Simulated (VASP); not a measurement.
Write the native input for VASP 6.6.1 that does the following.

| Item | Value |
| --- | --- |
| Task | single point |
| Functional | PBE |
| Potentials or basis | VASP PAW PBE potentials, release 64 (Mg_sv, W_sv) |
| Cutoff | 600 eV |
| k mesh | 4 × 4 × 6 |
| Occupations | gaussian, width 0.1 eV |
| Spin | no spin polarisation |
| Dipole correction | no |
| Further INCAR settings | ALGO = Normal; EDIFF = 1e-06; NBANDS = 19 |

The structure of MgW lies in POSCAR:

```
MgW
1.0
    2.7365479644     -2.7365674270      0.0000000000
    2.7365479644      2.7365674270      0.0000000000
    0.0000000000      0.0000000000      2.5624130718
Mg W
1 1
Direct
    0.5000000000      0.5000000000      0.0000000000
    0.0000000000      0.0000000000      0.0000000000
```

The input as run:

INCAR

```
ALGO = Normal
EDIFF = 1E-6
ENCUT = 600
GGA = PE
GGA_COMPAT = F
ISIF = 2
ISMEAR = 0
LASPH = T
LCHARG = F
LREAL = F
LWAVE = F
NBANDS = 19
NELM = 120
PREC = Accurate
SIGMA = 0.1
```

KPOINTS

```
k-points
0
Gamma
  4 4 6
```

Potentials or basis: VASP PAW PBE potentials, release 64 (Mg_sv, W_sv).

The run is started by

```sh
$ cat potpaw_PBE.64/Mg_sv/POTCAR potpaw_PBE.64/W_sv/POTCAR > POTCAR
$ mpirun -np 1 vasp_std > vasp.out
```

It gave:

```json
{"Pressure": "0.0 GPa", "Band gap on the k mesh": "zero (band 12 reaches 7.63 eV, above the bottom of band 13 at 5.30 eV)"}
```

Caveat: the k points lie up to 0.41 Å⁻¹ apart; the cutoff is under 1.25 times the usual one of these potentials, so pressure, stress and relaxed cells hold a basis-set (Pulay) error; spin-orbit coupling is left out, which moves the levels of the heavy elements.

Wall time 8.9 s on 1 thread of AMD EPYC 9R45 96-Core Processor (Zen 5) (shared host), peak memory 0.13 GiB.

A closer look at the VASP input:

A setting needs another look in the VASP run above. ENCUT = 600 eV leaves little margin over the default cutoff (ENMAX) of the Mg_sv potential. An incomplete basis shows most in the stress, where it acts as a false pressure (Pulay stress), and so also in a relaxed cell. The usual choice for stresses is about 1.3 times the largest ENMAX.

The run was repeated with this line in the INCAR, and nothing else changed:

```
ENCUT = 650
```

|  | first run | second run |
| --- | --- | --- |
| pressure (GPa) | 0.05 | -0.16 |

With the change the pressure falls by 0.21 GPa. As far as this setting goes, the second run's values are the better ones. The other settings and the input cell are as before, and weren't tested.

Both runs used VASP 6.6.1, the later one in a build with local bug fixes that don't change this comparison. The second took 8.2 s on one core of an Intel Xeon 6975P-C, on a shared host.
